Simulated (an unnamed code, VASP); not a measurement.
## SnSe2 in two plane-wave programs

Aim: how closely do two programs agree when they are given the same cell, functional and k mesh? The cell is taken from a series of runs on this material, whose earlier steps may have relaxed, scaled, displaced or heated it; both programs get it as it stands.

Main program and level: unnamed code; plane waves, with VASP 6.6.1 beside it; PBE.

### 1. The starting structure

The cell holds 3 atoms: 1 Sn and 2 Se. Cell: a = 3.794 Å, b = 3.794 Å, c = 30.460 Å, α = 90.0°, β = 90.0°, γ = 120.0°. It derives from SnSe2. Vacuum lies along c.

### 2. The unnamed code: zone-centre phonons, PBE

The unnamed code runs on its PAW soft_1 files.

Second derivatives magnify differences that forces hide, and they need a tight electronic threshold.

Contents of input.yaml:

```yaml
crystal:
  lattice:
    - [3.7941949, 0.0, 0.0]
    - [-1.89709745, 3.2858691703, 0.0]
    - [0.0, 0.0, 30.46]
  atoms:
    - { symbol: Sn, position: [0.3333333333, 0.6666666667, 0.3282994091] }
    - { symbol: Se, position: [0.6666666667, 0.3333333333, 0.384945277] }
    - { symbol: Se, position: [0.6666666667, 0.3333333333, 0.2716535412] }
  periodic: [true, true, false]
kpoints:
  mp_grid: { grid: [12, 12, 1] }
hamiltonian:
  xc: pbe
  pseudopotentials: { kind: paw, paw: { folder: soft_1 } }
scf:
  occupations: { method: gaussian, width: 0.1 }
output:
  eigenvalues: true
phonons:
  method: dfpt
  qmesh: [3, 3, 1]
  temperatures: { t_max: 1000, t_step: 50 }
  qpath:
    path:
      - [0.0, 0.0, 0.0]
      - [0.5, 0.0, 0.0]
      - [0.33333333, 0.33333333, 0.0]
      - [0.0, 0.0, 0.0]
    npoints: 10
```

Run with:

```console
$ dft run input.yaml --threads 4 --pin off --max-ram 16384MiB --backend cpu --events-out ev --progress --plain --runs-dir out
```

Numbers of over 12 decimals in the logs are rounded to 6 here.

The log of the run:

```text
Warning: crystal.symmetry: narrowed to the stabiliser of the run's FFT grids — unitary ops 12 → 6. A phonons.method: dfpt run fills in the rows of the dynamical matrix that it does not solve by its symmetry operations, which is exact only for operations that map its FFT grids onto themselves: filled in by any other, the frequencies could depend on the order in which like atoms are typed, or, by more than the grids' own error, on where the crystal sits among the grids' points. Excluded: 6 operations. The run can therefore solve more perturbations, solve them on more k-points, or both, and cost more. [rest of the remark cut]
Engine: dft, aarch64-unknown-linux-gnu
Pseudopotentials: kind: paw
Pseudopotential: Sn, paw, valence charge 14, recommended cutoff 420 eV (normal), soft_1/Sn.paw
Pseudopotential: Se, paw, valence charge 16, recommended cutoff 420 eV (normal), soft_1/Se.paw
Functional definition: PBE
  parameter kappa = 0.804
  parameter beta = 0.066725
  exchange = pbe_x(kappa = kappa, mu = beta*pi^2/3)
  correlation = pbe_c(beta = beta)
Crystal: 3 atoms, lattice volume = 379.752 Å³
Basis set: ecut = 420 eV, 7445 PW (Γ), exchange–correlation on 54×54×432 points (8 copies of the dense FFT grid, shifted against one another)
Bands: 28, of which v1, the nominal top of the filled ones, is band 23 counted from 1 (22 counted from 0)
Symmetry: 12 space group operations
k-points: 19 of 144 (irreducible under 6 space group operations, time reversal used)
Non-local potential: Sn, projectors of the file, l = 0: 2, l = 1: 2, l = 2: 2, l = 3: 1
Non-local potential: Se, projectors of the file, l = 0: 2, l = 1: 2, l = 2: 3, l = 3: 1
PAW form: soft (Blöchl's): semilocal exchange-correlation on the pseudo side does not see the compensation charge
PAW one-centre angular grid: Sn, 590 points (default); XC on 64 Gauss nodes
PAW one-centre angular grid: Se, 590 points (default); XC on 64 Gauss nodes
Initial density: superposition of atomic densities (neutral atoms: chi_scale 0, normalization atom)
Initial wavefunctions: pseudopotential atomic-orbital guess
Functional: x = pbe(κ = 0.804, μ = 0.219515), c = pbe(β = 0.066725)
iter 1 solved again at ethr=2.96e-3 eV; its pass at ethr=3.10e-3 eV (dr2=1.36e0 eV) is discarded
SCF iter   1: F=—  HF=-16963.075067 eV  |F-HF|=—  |Δ(HF+E_count)|=         —  Δρ=1.40e-2  dr2=1.38e0  ethr=2.96e-3  ⟨swp⟩=1.1  Hψ=4119  notcnv=0
preconditioner: auto → Resta (q_TF=auto, 1.919 Å⁻¹)  ε∞=1.6  [insulator: Δε(μ)=0.372 eV  Ē_g=9.545 eV  σ=0.100 eV  W_gap=0.99  n_scr=24 (ndim 8)  ℏωp=7.6 eV  f_vac=0.762  D(μ)=0.01/eV (n_scr^D=0)  ε∞_Penn≈1.6  vacuum switching on, ρ_ref=6.6e-3 e/Å³]
SCF iter   2: F=—  HF=-16962.734681 eV  |F-HF|=—  |Δ(HF+E_count)|=   3.40e-1  Δρ=6.01e-3  dr2=2.14e-1  ethr=2.96e-3  ⟨swp⟩=4.2  Hψ=1011  notcnv=0
preconditioner: auto → LDOS  [insulator: Δε(μ)=0.145 eV  Ē_g=9.278 eV  σ=0.100 eV  W_gap=0.53  n_scr=24 (ndim 8)  ℏωp=7.6 eV  f_vac=0.764  D(μ)=0.78/eV (n_scr^D=4)  ε∞_Penn≈1.7  β→1.0]
SCF iter   3: F=—  HF=-16962.712071 eV  |F-HF|=—  |Δ(HF+E_count)|=   2.26e-2  Δρ=2.62e-3  dr2=8.26e-2  ethr=4.65e-4  ⟨swp⟩=4.2  Hψ=1423  notcnv=0  defer=15
SCF iter   4: F=—  HF=-16962.696328 eV  |F-HF|=—  |Δ(HF+E_count)|=   1.57e-2  Δρ=6.95e-4  dr2=4.09e-3  ethr=1.79e-4  ⟨swp⟩=3.3  Hψ=850  notcnv=0  defer=15
SCF iter   5: F=—  HF=-16962.695790 eV  |F-HF|=—  |Δ(HF+E_count)|=   5.38e-4  Δρ=1.51e-4  dr2=5.40e-5  ethr=8.89e-6  ⟨swp⟩=3.2  Hψ=867  notcnv=0  defer=15
SCF iter   6: F=—  HF=-16962.695819 eV  |F-HF|=—  |Δ(HF+E_count)|=   2.87e-5  Δρ=5.21e-5  dr2=6.70e-6  ethr=1.17e-7  ⟨swp⟩=3.3  Hψ=1138  notcnv=0  defer=15
SCF iter   7: F=—  HF=-16962.695830 eV  |F-HF|=—  |Δ(HF+E_count)|=   1.06e-5  Δρ=7.16e-6  dr2=1.32e-7  ethr=1.46e-8  ⟨swp⟩=3.9  Hψ=1142  notcnv=0  defer=15
SCF iter   8: F=—  HF=-16962.695869 eV  |F-HF|=—  |Δ(HF+E_count)|=   3.90e-5  Δρ=1.65e-6  dr2=7.22e-9  ethr=2.88e-10  ⟨swp⟩=3.7  Hψ=1278  notcnv=0  defer=15
SCF iter   9: F=—  HF=-16962.695869 eV  |F-HF|=—  |Δ(HF+E_count)|=   1.85e-8  Δρ=4.58e-7  dr2=7.19e-10  ethr=1.57e-11  ⟨swp⟩=3.0  Hψ=914  notcnv=0  defer=15
SCF iter  10: F=—  HF=-16962.695869 eV  |F-HF|=—  |Δ(HF+E_count)|=  6.55e-11  Δρ=7.87e-8  dr2=2.45e-11  ethr=1.56e-12  ⟨swp⟩=3.4  Hψ=998  notcnv=0  defer=15
SCF iter  11: F=-16962.695869 eV  HF=-16962.695869 eV  |F-HF|=9.46e-11  |Δ(HF+E_count)|=  1.67e-10  Δρ=9.18e-9  dr2=4.89e-13  ethr=1.00e-12  ⟨swp⟩=18.7  Hψ=3781  notcnv=0
SCF 1 converged in 11 iterations: F = -16962.695869 eV  dr2 = 4.89e-13
  greatest PAW one-centre occupation: 1.000 electrons in one spin orbital (limit 2), on the Se atom at site 2 (counted from 0), in its partial waves of l = 2
NSCF: frozen V_eff on 19 k-points
WARN: eigensolver did not converge in 19 slots of this pass, the one above among them; of largest residual over every band (k=16): 1 band(s) unlocked (lowest unlocked band 27, counted from 0; max residual 4.32e-2 eV among the unlocked bands, 4.32e-2 eV over every band); of lowest unlocked band (k=0): band 27
NSCF: frozen V_eff on 43 k-points
DFPT response loops at q = (0, 0, 0) (fractional): preconditioner auto → none (partly filled bands, converged f_vac=0.765); β = 0.50; Broyden in place of MSR1
NSCF: frozen V_eff on 156 k-points
DFPT response loops at q = (0, 0.333333, 0) (fractional): mixed as the last ones told, above
NSCF: frozen V_eff on 156 k-points
DFPT response loops at q = (0.333333, 0.333333, 0) (fractional): mixed as the last ones told, above
SCF converged after 11 iterations
Free energy (F): -16962.695869 eV
Harris-Foulkes:  -16962.695869 eV  (|F-HF|=9.46e-11)
Internal energy: -16962.692433 eV  (E = F + TS)
E sigma→0 (E₀):  -16962.694151 eV
Entropy (-TS):   -0.003436 eV (-1.145 meV/atom)
Fermi energy:    -5.630714 eV
--- Per-component energies (eV) ---
  E_band       = -1503.643204
  E_kinetic    = 387.968728
  E_local      = -96599.422652  (includes V_loc(G=0)·N_el)
  E_nonlocal   = -563.622582
  E_hartree    = 48116.531035
  E_xc         = -294.273994
  E_vxc        = -258.680410  (∫ρ·V_xc dr)
  E_paw        = -8631.542365  (= ΣΔE_a)
  E_vpaw       = -702.947840  (= ΣTr[D̂ρ^β])
  E_aug_tail   = -0.000443  (compensation charges beyond the density's cutoff)
  E_ewald      = 40621.669842
  E_smearing   = -0.003436  (= −TS)
  E_closure    = 0.000000  (closes the sum)
  Σ components = -16962.695869   (vs F -16962.695869, Δ=0.00e0)
--- Band table (eV; the first three rows and the last of 19) ---
  k-point 0: bands = [... 19 lower, -6.4592, -6.4592, -5.6543, -5.6543, -5.1513, -2.1124, -1.5615, -1.5615, ... 1 higher]
  k-point 1: bands = [... 19 lower, -7.1121, -6.5941, -6.0575, -5.7092, -4.6856, -1.8724 (-1.8724°), -1.7108 (-1.7108°), -1.4129, ... 1 higher]
  k-point 2: bands = [... 19 lower, -7.4919, -6.9208, -6.6825, -5.8522, -4.3392, -2.3351, -1.0983 (-1.0982°), -1.0459, ... 1 higher]
  k-point 18: bands = [... 19 lower, -9.2776, -8.9907, -7.9517, -5.9865, -4.8199, -3.2363, 0.0239, 0.1388, ... 1 higher]
  ° read free of the cell's end (the report's vacuum.weakly_bound_levels)
--- Phonons (Γ-DFPT): 6 representative perturbations + reference (Σ response iterations 22) ---
  ASR residual: 9.234e-5 → 0.000e0 eV/Å²; symmetrization residual: 2.965e-5 eV/Å²
  The last average, over the group as it would stand without the narrowing to the FFT grids, took up to 6.280e-6 eV/Å² of the zone centre's force constants
  ASR residual per site (eV/Å²): 9.23e-5 1.13e-5 2.31e-5
  Γ frequencies (cm⁻¹): -85.33 -85.33 0.00 0.00 0.00 130.19 130.19 199.13 229.71
--- Phonons (arbitrary-q DFPT): 3 irreducible q on the 3×3×1 mesh ---
  q = [0.0000, 0.0000, 0.0000] (star 1, of the zone-centre solve; hermiticity 4.51e-6, symmetrization 4.15e-12, taken by the last average 4.78e-7): -85.33 -85.33 -0.00 0.00 0.00 130.19 130.19 199.13 229.71
  q = [0.0000, 0.3333, 0.0000] (star 6, 9 solved perturbations on 78 of 144 k-point pairs; hermiticity 3.45e-6, symmetrization 4.27e-10, taken by the last average 1.25e-6): -66.83 11.87 62.47 104.33 121.47 130.50 163.22 163.72 205.78
  q = [0.3333, 0.3333, 0.0000] (star 2, 6 solved perturbations in 327 linear systems a pass and spin channel, the states on 78 of 144 k-point pairs; hermiticity 4.40e-6, symmetrization 7.29e-7, taken by the last average 1.72e-6): 40.61 102.33 108.53 112.71 117.88 130.90 139.86 150.08 201.61
  sum rule: each row above includes the acoustic sum rule's correction from the zone centre's row sums; it moved no ω² by more than (0.46 cm⁻¹)²
  mesh force constants: q→R imaginary residual 0.00e0; ASR residual 9.234e-5 → 0.000e0 eV/Å²; symmetrization residual 7.994e-15 eV/Å²
  interpolated dispersion: 31 rows × 9 modes
  density of states and harmonic sums: on the 21×21×1 q-mesh, interpolated from the force constants of a 3×3×1 supercell (no non-analytic term)
  largest difference from the sums on the solved wave vectors: F 3.11e-2 eV, S 3.49e-5 and C_V 3.56e-6 eV/K
  zero-point energy: 0.059967 eV/cell   skipped modes (ω ≤ 0): 62, of them read as no rigid motion or as one in doubt: 59 (1.202e0 modes/cell left out, lowest -85.33 cm⁻¹)   left out of the sums: 1.34e-1 of the cell's modes: C_V's classical limit lies that fraction below 3 k_B per atom; for a crystal, a wire or a layer, F and S can be off by more, and a phonons.interpolated_qmesh denser along its periods is the remedy for the sampling
```

The job ended after 7.5 min (4 threads of Arm Neoverse V1, shared host; peak memory 2.3 GiB).

In the SCF lines HF is the Harris–Foulkes energy and dr2 the Hartree energy of the density residual, in eV; the loop may stop once dr2 is under the threshold and the program's other checks hold. Hψ counts applications of the Hamiltonian.

(Part 1 of 2 ends here.)

[Lines on the potential files, build, host, timing and source positions are cut from VASP's logs without a mark.]

[Logs are printed without paths, hosts, clocks, repeated set-up lines and the standing remarks that a program may print on its own settings, such as how far it seeks lower states.]

[Hosts, paths, dates, database ids (printed as entryN), source tags and the programs' standing remarks are cut or masked in the printed files.]

[VASP runs that did not converge can be left out without a line of their own.]
